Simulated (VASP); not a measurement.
# GW on CuI (Marshite), part 2 of 3

Aim: the quasiparticle gap of CuI (Marshite), and what it costs to get it. The cell is of the zinc-blende type, one of the forms listed for this formula. The start is a cell from a database of measured crystal structures.

VASP 6.6.1, plane waves and PAW; the level of theory is named at each step.

So far, gap on the k-mesh (eV): step 3 (empty bands, k-mesh 4×4×4) 1.11.

The database entry behind the starting cell differs from later determinations by our own check (about 0.15 % long (mineral sample)), so it need not match the best structure at ambient conditions.

### Step 4. G0W0, k-mesh 4×4×4

This step: G0W0 on PBE; plane waves and PAW (Cu_GW, I_GW) (VASP 6.6.1).

G0W0 keeps orbitals and screening fixed and shifts each of the lowest NBANDSGW levels once.

INCAR reads:

```
SYSTEM = CuI
PREC = Accurate
ENCUT = 440
ISMEAR = 0
SIGMA = 0.01
LREAL = .FALSE.
GGA = PE
NBANDS = 128
LASPH = .TRUE.
ALGO = EVGW0
NELMGW = 1
ENCUTGW = 100
NOMEGA = 48
PRECFOCK = Fast
NBANDSGW = 24
LWAVE = .FALSE.
LCHARG = .FALSE.
```

POSCAR reads:

```
CuI
1.0
    0.0000000000      3.0315000000      3.0315000000
    3.0315000000      0.0000000000      3.0315000000
    3.0315000000      3.0315000000      0.0000000000
Cu I
1 1
Direct
    0.2500000000      0.2500000000      0.2500000000
    0.0000000000      0.0000000000      0.0000000000
```

KPOINTS reads:

```
Automatic mesh
0
Gamma
4 4 4
0 0 0
```

PAW data sets: Cu_GW and I_GW (PBE family, release 64).

Run with:

```
> mpirun -np 8 vasp_std
```

What it wrote:

```text
[banner, memory and clock lines left out]
running    8 mpi-ranks, on    1 nodes
 distrk:  each k-point on    8 cores,    1 groups
 distr:  one band on    1 cores,    8 groups

 POSCAR found type information on POSCAR CuI
 POSCAR found :  2 types and       2 ions
 [... a notice as in an earlier step ...]

|                                                                             |
|           W    W    AA    RRRRR   N    N  II  N    N   GGGG   !!!           |
|           W    W   A  A   R    R  NN   N  II  NN   N  G    G  !!!           |
|           W    W  A    A  R    R  N N  N  II  N N  N  G       !!!           |
|           W WW W  AAAAAA  RRRRR   N  N N  II  N  N N  G  GGG   !            |
|           WW  WW  A    A  R   R   N   NN  II  N   NN  G    G                |
|           W    W  A    A  R    R  N    N  II  N    N   GGGG   !!!           |
|                                                                             |
|     The default for ENCUTGWSOFT is different in this version of VASP.       |
|     please manually set ENCUTGWSOFT =100 in the INCAR file.                 |
|                                                                             |

 LDA part: xc-table for (Slater+PW92), standard interpolation
 found WAVECAR, reading the header
 POSCAR, INCAR and KPOINTS ok, starting setup
 FFT: planning ... GRIDC
 FFT: planning ... GRID_SOFT
 FFT: planning ... GRID
 reading WAVECAR
 the WAVECAR file was read successfully
 initial charge from wavefunction
 available memory per node:     64.83 GB, setting MAXMEM to     66385

 The Fermi energy was updated, please check that it is located mid-gap
 values below the HOMO (VB) or above the LUMO (CB) will cause erroneous energies
 E-fermi :   4.5312

 calculate exact exchange contribution
 the WAVEDER file was read successfully
energies w=
    0.000    0.000    0.497    0.000    0.992    0.000    1.482    0.000
    1.967    0.000    2.445    0.000    2.915    0.000    3.377    0.000
    3.830    0.000    4.274    0.000    4.711    0.000    5.140    0.000
    5.564    0.000    5.982    0.000    6.397    0.000    6.809    0.000
    7.221    0.000    7.635    0.000    8.051    0.000    8.472    0.000
    8.900    0.000    9.338    0.000    9.788    0.000   10.254    0.000
   10.738    0.000   11.244    0.000   11.777    0.000   12.342    0.000
   12.946    0.000   13.595    0.000   14.300    0.000   15.070    0.000
   15.921    0.000   16.870    0.000   17.939    0.000   19.159    0.000
   20.568    0.000   22.221    0.000   24.192    0.000   26.589    0.000
   29.570    0.000   33.384    0.000   38.437    0.000   45.443    0.000
   55.790    0.000   72.565    0.000  104.330    0.000  186.884    0.000
 responsefunction array rank=     144
 LDA part: xc-table for (Slater+PW92), standard interpolation

 min. memory requirement per mpi rank    119.0 MB, per node    951.8 MB

 allocating   6 responsefunctions rank=   144
 shmem allocating  48 responsefunctions rank=   144
 response function shared by NCSHMEM nodes    1
 Doing            6  frequencies on each core in blocks of           48
NQ=   1    0.0000    0.0000    0.0000,
|.........|.........|.........|.........|.........|.........|.........|.........
 performed        186000 updates of chi_q(r,r)
[... 26 lines left out ...]
|.........|.........|.........|.........|.........|.........|.........|.........
 performed       2765000 updates of chi_q(r,r)
 total number of BLAS operations        347.00 Gflops
 resolving degeneracies of screened two electron integrals

 calculate QP shifts <psi_nk| G(iteration)W_0 |psi_nk>: iteration 1
 entering main loop
```

Run time: 30 s. Hardware: 8 MPI ranks of Intel Xeon Platinum 8488C (Sapphire Rapids), shared host; peak memory 1.4 GiB; 3.6 min of CPU time.

Parts of OUTCAR (step 4):

```text
The static configuration has the point symmetry T_d .

 Found      8 irreducible k-points:

   k-points           NKPTS =      8   k-points in BZ     NKDIM =     64   number of bands    NBANDS=    128

   NELECT =      18.0000    total number of electrons

 E-fermi :   4.5312

 QP shifts <psi_nk| G(iteration)W_0 |psi_nk>: iteration 1
 for sc-GW calculations column KS-energies equals QP-energies in previous step
 and V_xc(KS)=  KS-energies - (<T + V_ion + V_H > + <T+V_H+V_ion>^1  + <V_x>^1)
 k-point   1 :       0.0000    0.0000    0.0000
  band No.  KS-energies  QP-energies   sigma(KS)   V_xc(KS)     V^pw_x(r,r')   Z            occupation Imag(sigma)
    ...
      6       2.1237       1.3403     -20.1077     -18.8701     -28.3490       0.6329       2.0000       0.2347
      7       3.9765       3.2730     -17.9929     -16.9940     -23.0786       0.7043       2.0000       0.1433
      8       3.9765       3.2730     -17.9929     -16.9940     -23.0786       0.7043       2.0000       0.1433
      9       3.9765       3.2730     -17.9929     -16.9940     -23.0786       0.7043       2.0000       0.1433
     10       5.0859       5.5038      -8.7803      -9.3167      -4.9214       0.7790       0.0000      -0.0867
     11       8.8559       9.1063      -8.9428      -9.2708      -4.7717       0.7632       0.0000      -0.1206
     12       8.8559       9.1063      -8.9428      -9.2708      -4.7717       0.7632       0.0000      -0.1206
     13       8.8559       9.1063      -8.9428      -9.2708      -4.7717       0.7632       0.0000      -0.1206
    ...

 k-point   2 :       0.2500    0.0000    0.0000
  band No.  KS-energies  QP-energies   sigma(KS)   V_xc(KS)     V^pw_x(r,r')   Z            occupation Imag(sigma)
    ...
      6       2.1146       1.3355     -20.0628     -18.8292     -28.3014       0.6316       2.0000       0.2362
      7       2.7012       1.9506     -19.3999     -18.2520     -26.6492       0.6539       2.0000       0.2064
      8       3.6056       2.8682     -17.9896     -16.9305     -23.3992       0.6963       2.0000       0.1535
      9       3.6056       2.8682     -17.9896     -16.9305     -23.3992       0.6963       2.0000       0.1535
     10       6.2247       6.6301      -9.0964      -9.6209      -5.1463       0.7729       0.0000      -0.0966
     11       9.4114       9.6800      -9.1338      -9.4883      -4.9000       0.7579       0.0000      -0.1325
     12       9.4114       9.6800      -9.1338      -9.4883      -4.9000       0.7579       0.0000      -0.1325
     13       9.4484       9.6943      -9.0715      -9.3952      -4.8712       0.7596       0.0000      -0.1377
    ...

 k-point   3 :       0.5000    0.0000    0.0000
  band No.  KS-energies  QP-energies   sigma(KS)   V_xc(KS)     V^pw_x(r,r')   Z            occupation Imag(sigma)
    ...
      6       2.1518       1.3775     -20.1878     -18.9629     -28.4840       0.6320       2.0000       0.2371
      7       2.1963       1.4285     -19.9643     -18.7498     -28.1855       0.6322       2.0000       0.2452
      8       3.2672       2.5014     -17.9582     -16.8452     -23.6622       0.6881       2.0000       0.1638
      9       3.2672       2.5014     -17.9582     -16.8452     -23.6622       0.6881       2.0000       0.1638
     10       6.1126       6.4856      -9.2911      -9.7733      -5.5325       0.7736       0.0000      -0.0939
     11       9.3970       9.6268      -9.1691      -9.4716      -5.1183       0.7597       0.0000      -0.1292
     12       9.3970       9.6268      -9.1691      -9.4716      -5.1183       0.7597       0.0000      -0.1292
     13      11.3674      11.3998      -7.9651      -8.0080      -3.4148       0.7553       0.0000      -0.2214
    ...

[... 7 parts as in an earlier step ...]

[... 5 further parts left out ...]
```

Numbers from this step:

```
quasiparticle gap on the mesh                 : 2.231 eV
smallest direct quasiparticle gap on the mesh : 2.231 eV
gap of the starting orbitals on the mesh      : 1.109 eV
```

GW takes the gap from 1.109 to 2.231 eV. Spin-orbit coupling is left out. The value holds for 128 bands, ENCUTGW = 100 eV and this mesh, and isn't shown to be converged in them.

### Step 5. Ground state, k-mesh 6×6×6

This step: PBE; plane waves and PAW (Cu_GW, I_GW) (VASP 6.6.1).

The orbitals come from a self-consistent PBE run. A small SIGMA keeps every occupation at zero or full.

INCAR reads:

```
SYSTEM = CuI
PREC = Accurate
ENCUT = 440
EDIFF = 1E-08
NELM = 100
ISMEAR = 0
SIGMA = 0.01
LREAL = .FALSE.
ALGO = Normal
GGA = PE
NBANDS = 15
LASPH = .TRUE.
LORBIT = 11
LWAVE = .TRUE.
LCHARG = .FALSE.
KPAR = 8
```

POSCAR is that of step 4.

KPOINTS reads:

```
Automatic mesh
0
Gamma
6 6 6
0 0 0
```

Run with:

```
> mpirun -np 8 vasp_std
```

What it wrote:

```text
[banner, memory and clock lines left out]
running    8 mpi-ranks, on    1 nodes
[...]
[... a notice as in an earlier step ...]

 LDA part: xc-table for (Slater+PW92), standard interpolation
 POSCAR, INCAR and KPOINTS ok, starting setup
[...]
entering main loop
       N       E                     dE             d eps       ncg     rms          rms(c)
DAV:   1     0.107926617835E+03    0.10793E+03   -0.72859E+03   480   0.943E+02
DAV:   2    -0.100132386225E+01   -0.10893E+03   -0.95192E+02   558   0.255E+02
DAV:   3    -0.562681725397E+01   -0.46255E+01   -0.45682E+01   620   0.526E+01
DAV:   4    -0.577891586424E+01   -0.15210E+00   -0.15202E+00   719   0.107E+01
[...]
DAV:  15    -0.557535889502E+01   -0.79564E-07   -0.24771E-08   565   0.282E-03    0.240E-04
DAV:  16    -0.557535892029E+01   -0.25277E-07   -0.87836E-09   457   0.103E-03    0.757E-05
DAV:  17    -0.557535891790E+01    0.23902E-08   -0.18536E-09   352   0.754E-04
   1 F= -.55753589E+01 E0= -.55753589E+01  d E =-.958406E-14
 writing wavefunctions
```

The job ended after 8.2 s (8 MPI ranks; peak memory 1.3 GiB).

Parts of OUTCAR (step 5):

```text
  Total        0.0089847      0.0089847      0.0089847     -0.0000000      0.0000000      0.0000000
  in kB        0.2583504      0.2583504      0.2583504     -0.0000000      0.0000000      0.0000000
  external PRESSURE =       0.2583504 kB  Pullay stress =       0.0000000 kB

 POSITION                                       TOTAL-FORCE (eV/Angst)
 -----------------------------------------------------------------------------------
      1.51575      1.51575      1.51575         0.000000     -0.000000      0.000000
      0.00000      0.00000      0.00000        -0.000000      0.000000     -0.000000
 -----------------------------------------------------------------------------------
    total drift:                                0.000002      0.000002      0.000002

  FREE ENERGIE OF THE ION-ELECTRON SYSTEM (eV)
  ---------------------------------------------------
  free  energy   TOTEN  =        -5.5753589179 eV

  energy  without entropy=       -5.5753589179  energy(sigma->0) =       -5.57535892

[... 1 part as in an earlier step ...]

[... 2 further parts left out ...]
[key lines of the parts left out:]
E-fermi :   4.0126
```

The cell has a gap of 1.11 eV on this mesh. Spin-orbit coupling is left out, which can shift or reorder these edges.

### Step 6. Empty bands, k-mesh 6×6×6

The empty bands are made again, for the run that follows.

INCAR reads:

```
SYSTEM = CuI
PREC = Accurate
ENCUT = 440
ISMEAR = 0
SIGMA = 0.01
LREAL = .FALSE.
GGA = PE
NBANDS = 128
LASPH = .TRUE.
ALGO = Exact
NELM = 1
LWAVE = .TRUE.
LCHARG = .FALSE.
LOPTICS = .TRUE.
NEDOS = 1000
CSHIFT = 0.1
```

POSCAR is that of step 5.

KPOINTS is that of step 5.

Run with:

```
> mpirun -np 8 vasp_std
```

What it wrote:

```text
[... set-up lines as in an earlier step ...]
 entering main loop
       N       E                     dE             d eps       ncg     rms          rms(c)
DIA:   1    -0.557535891819E+01   -0.55754E+01    0.00000E+00     0   0.000E+00
   1 F= -.55753589E+01 E0= -.55753589E+01  d E =-.409465E-48
 writing wavefunctions
 optical routines
 imaginary and real dielectric function
 recalculating local potential from charge density
 direction            1
 direction            2
 direction            3
```

Elapsed: 12 s, on 8 MPI ranks; peak memory 1.6 GiB.

OUTCAR, selected parts (step 6):

```text
  Total        0.0086614      0.0086614      0.0086614     -0.0000000      0.0000000      0.0000000
  in kB        0.2490546      0.2490546      0.2490546     -0.0000000      0.0000000      0.0000000
  external PRESSURE =       0.2490546 kB  Pullay stress =       0.0000000 kB

  FREE ENERGIE OF THE ION-ELECTRON SYSTEM (eV)
  ---------------------------------------------------
  free  energy   TOTEN  =        -5.5753589182 eV

  energy  without entropy=       -5.5753589182  energy(sigma->0) =       -5.57535892

[... 2 parts as in an earlier step ...]

[... 2 further parts left out ...]
[key lines of the parts left out:]
E-fermi :   4.0658
```

### Step 7. G0W0, k-mesh 6×6×6

This step: G0W0 on PBE; plane waves and PAW (Cu_GW, I_GW) (VASP 6.6.1).

The mesh goes to 6×6×6.

INCAR reads:

```
SYSTEM = CuI
PREC = Accurate
ENCUT = 440
ISMEAR = 0
SIGMA = 0.01
LREAL = .FALSE.
GGA = PE
NBANDS = 128
LASPH = .TRUE.
ALGO = EVGW0
NELMGW = 1
ENCUTGW = 100
NOMEGA = 48
PRECFOCK = Fast
NBANDSGW = 24
LWAVE = .FALSE.
LCHARG = .FALSE.
```

POSCAR is that of step 6.

KPOINTS is that of step 6.

Run with:

```
> mpirun -np 8 vasp_std
```

What it wrote:

```text
[banner, memory and clock lines left out]
running    8 mpi-ranks, on    1 nodes
[...]
[... a notice as in an earlier step ...]

 [... a notice as in an earlier step ...]

 LDA part: xc-table for (Slater+PW92), standard interpolation
 found WAVECAR, reading the header
 POSCAR, INCAR and KPOINTS ok, starting setup
[...]
reading WAVECAR
 the WAVECAR file was read successfully
 initial charge from wavefunction
 available memory per node:     59.96 GB, setting MAXMEM to     61403

 The Fermi energy was updated, please check that it is located mid-gap
 values below the HOMO (VB) or above the LUMO (CB) will cause erroneous energies
 E-fermi :   4.5210

 calculate exact exchange contribution
 the WAVEDER file was read successfully
energies w=
    0.000    0.000    0.477    0.000    0.952    0.000    1.423    0.000
    1.888    0.000    2.347    0.000    2.798    0.000    3.241    0.000
    3.676    0.000    4.102    0.000    4.521    0.000    4.934    0.000
[...]
total number of BLAS operations       1687.33 Gflops
NQ=  12   -0.3333    0.3333    0.0000,
|.........|.........|.........|.........|.........|.........|.........|.........
[... 12 lines left out ...]
 performed      17980000 updates of chi_q(r,r)
 total number of BLAS operations       2321.37 Gflops
NQ=  16   -0.3333    0.5000    0.1667,
|.........|.........|.........|.........|.........|.........|.........|.........
 performed      19296000 updates of chi_q(r,r)
 total number of BLAS operations       2483.34 Gflops
 resolving degeneracies of screened two electron integrals

 calculate QP shifts <psi_nk| G(iteration)W_0 |psi_nk>: iteration 1
 entering main loop
```

Wall time 2.9 min (8 MPI ranks); peak memory 2.5 GiB.

OUTCAR, selected parts (step 7):

```text
 QP shifts <psi_nk| G(iteration)W_0 |psi_nk>: iteration 1
 for sc-GW calculations column KS-energies equals QP-energies in previous step
 and V_xc(KS)=  KS-energies - (<T + V_ion + V_H > + <T+V_H+V_ion>^1  + <V_x>^1)
 k-point   1 :       0.0000    0.0000    0.0000
  band No.  KS-energies  QP-energies   sigma(KS)   V_xc(KS)     V^pw_x(r,r')   Z            occupation Imag(sigma)
    ...
      6       2.1170       1.3102     -20.1429     -18.8732     -28.3566       0.6355       2.0000       0.2214
      7       3.9648       3.2386     -18.0224     -17.0007     -22.9810       0.7108       2.0000       0.1297
      8       3.9648       3.2386     -18.0224     -17.0007     -22.9810       0.7108       2.0000       0.1297
      9       3.9648       3.2386     -18.0224     -17.0007     -22.9810       0.7108       2.0000       0.1297
     10       5.0771       5.5133      -8.7673      -9.3204      -5.1192       0.7887       0.0000      -0.0661
     11       8.8508       9.1346      -8.9057      -9.2746      -4.8207       0.7692       0.0000      -0.1054
     12       8.8508       9.1346      -8.9057      -9.2746      -4.8207       0.7692       0.0000      -0.1054
     13       8.8508       9.1346      -8.9057      -9.2746      -4.8207       0.7692       0.0000      -0.1054
    ...

[... 1 part as in an earlier step ...]

[... 2 further parts left out ...]
[key lines of the parts left out:]
E-fermi :   4.5210
```

The gap is now 2.275 eV, +44 meV against the GW run before. Spin-orbit coupling is left out.

### Step 8. Ground state, k-mesh 8×8×8

This step: PBE; plane waves and PAW (Cu_GW, I_GW) (VASP 6.6.1).

Many-body steps start from the orbitals of a self-consistent run, here PBE. A small SIGMA keeps every occupation at zero or full.

INCAR reads:

```
SYSTEM = CuI
PREC = Accurate
ENCUT = 440
EDIFF = 1E-08
NELM = 100
ISMEAR = 0
SIGMA = 0.01
LREAL = .FALSE.
ALGO = Normal
GGA = PE
NBANDS = 15
LASPH = .TRUE.
LORBIT = 11
LWAVE = .TRUE.
LCHARG = .FALSE.
KPAR = 8
```

POSCAR is that of step 7.

KPOINTS reads:

```
Automatic mesh
0
Gamma
8 8 8
0 0 0
```

Run with:

```
> mpirun -np 8 vasp_std
```

What it wrote:

```text
[... set-up lines as in an earlier step ...]
 entering main loop
       N       E                     dE             d eps       ncg     rms          rms(c)
DAV:   1     0.104125891428E+03    0.10413E+03   -0.71708E+03   878   0.938E+02
DAV:   2    -0.854598589854E+00   -0.10498E+03   -0.90562E+02   954   0.251E+02
DAV:   3    -0.560626060584E+01   -0.47517E+01   -0.46753E+01  1157   0.541E+01
DAV:   4    -0.578190738848E+01   -0.17565E+00   -0.17555E+00  1284   0.116E+01
[...]
DAV:  15    -0.557768664032E+01   -0.90047E-07   -0.28862E-08  1157   0.324E-03    0.245E-04
DAV:  16    -0.557768666853E+01   -0.28204E-07   -0.78212E-09   806   0.106E-03    0.735E-05
DAV:  17    -0.557768666712E+01    0.14111E-08   -0.16432E-09   638   0.729E-04
   1 F= -.55776867E+01 E0= -.55776867E+01  d E =-.116401E-11
 writing wavefunctions
```

It took 9.2 s on 8 MPI ranks; peak memory 1.5 GiB; 53 s of CPU time.

OUTCAR, selected parts (step 8):

```text
  Total        0.0038194      0.0038194      0.0038194      0.0000000      0.0000000      0.0000000
  in kB        0.1098266      0.1098266      0.1098266      0.0000000      0.0000000      0.0000000
  external PRESSURE =       0.1098266 kB  Pullay stress =       0.0000000 kB

  FREE ENERGIE OF THE ION-ELECTRON SYSTEM (eV)
  ---------------------------------------------------
  free  energy   TOTEN  =        -5.5776866671 eV

  energy  without entropy=       -5.5776866671  energy(sigma->0) =       -5.57768667

[... 2 parts as in an earlier step ...]

[... 2 further parts left out ...]
[key lines of the parts left out:]
E-fermi :   4.0046
```

The cell has a gap of 1.11 eV on this mesh. Spin-orbit coupling is left out, which can shift or reorder these edges.

### Correction: the frequency grid was too coarse

One setting of the run of step 4 needs a second look, although the log doesn't warn of it: the frequency grid. With NOMEGA = 48 and the range left to VASP, the grid reaches 187 eV, and near 10 eV its points lie 0.47 eV apart. Unless CSHIFT is set, fewer frequencies also mean a wider broadening of the response, and a wide broadening shifts the quasiparticle levels.

The rerun takes more frequencies, sets the end of the grid's dense part (OMEGAMAX), and fixes CSHIFT so that grid and broadening can be tested one at a time. After a fresh ground state and empty bands, the GW step runs with these changes:

```diff
-NOMEGA = 48
+NOMEGA = 384
+MAXMEM = 1400
+OMEGAMAX = 30
+CSHIFT = 0.2
```

MAXMEM only caps each rank's memory. Started by `mpirun -np 8 vasp_std`, it gives these band edges in OUTCAR:

```text
 k-point   1 :       0.0000    0.0000    0.0000
  band No.  KS-energies  QP-energies   sigma(KS)   V_xc(KS)     V^pw_x(r,r')   Z            occupation Imag(sigma)
    ...
      9       3.9764       3.3041     -17.9578     -16.9944     -23.0782       0.6979       2.0000       0.0667
     10       5.0859       5.4849      -8.7963      -9.3168      -4.9214       0.7666       0.0000      -0.0526
```

All runs of the test:

| run | NOMEGA | OMEGAMAX (eV) | CSHIFT (eV) | spacing near 10 eV (eV) | gap (eV) | wall time |
| --- | --- | --- | --- | --- | --- | --- |
| first run | 48 | default | default | 0.47 | 2.231 | 30 s |
| the same again | 48 | default | default | 0.47 | 2.231 | 37 s |
| test | 192 | 30 | 0.4 | 0.29 | 2.231 | 46 s |
| test | 192 | 30 | 0.2 | 0.29 | 2.181 | 42 s |
| rerun | 384 | 30 | 0.2 | 0.15 | 2.181 | 57 s |
| test | 384 | 30 | 0.1 | 0.15 | 2.164 | 48 s |

Doubling the grid from 192 to 384 points moves the gap by under 1 meV. Halving the broadening from 0.4 to 0.2 eV moves it by 50 meV, and halving it again by 17 meV. So the frequency integration is now good to about 0.04 eV. The first run was on 8 MPI ranks of Intel Xeon Platinum 8488C (Sapphire Rapids), shared host. The new runs used another build of VASP 6.6.1, on 8 MPI ranks of AMD EPYC (Zen 3) in a virtual machine, shared host.

Each of these GW runs was repeated in this way:

| run | first gap (eV) | rerun (eV) | change (eV) | NOMEGA | last doubling (eV) | wall time, on various hosts |
| --- | --- | --- | --- | --- | --- | --- |
| G0W0 on PBE, 4×4×4 mesh (step 4) | 2.231 | 2.181 | -0.050 | 48 → 384 | 0.000 | 30 s (8 ranks) → 57 s (8 ranks) |
| G0W0 on PBE, 6×6×6 mesh (step 7) | 2.275 | 2.245 | -0.030 | 48 → 384 | +0.001 | 2.9 min (8 ranks) → 3.7 min (8 ranks) |

The coarse grids put every gap too high, by 0.03 to 0.05 eV. The reruns' values replace them. Differences between these gaps change by up to 0.021 eV. Any other number above that rests on the quasiparticle levels is still that of the coarse grid. The reruns keep the bands, response cutoff and k mesh of the first, so they say nothing about convergence in those.

[end of part 2 of 3]

[Lines on the potential files, build, host, timing and source positions are cut from VASP's logs without a mark.]

[Logs are printed without paths, hosts, clocks, repeated set-up lines and the standing remarks that a program may print on its own settings, such as how far it seeks lower states.]

[Hosts, paths, dates, database ids (printed as entryN), source tags and the programs' standing remarks are cut or masked in the printed files.]

[Pressures printed for these runs are not shown converged in the cutoff: they can be off by several GPa and have the wrong sign.]
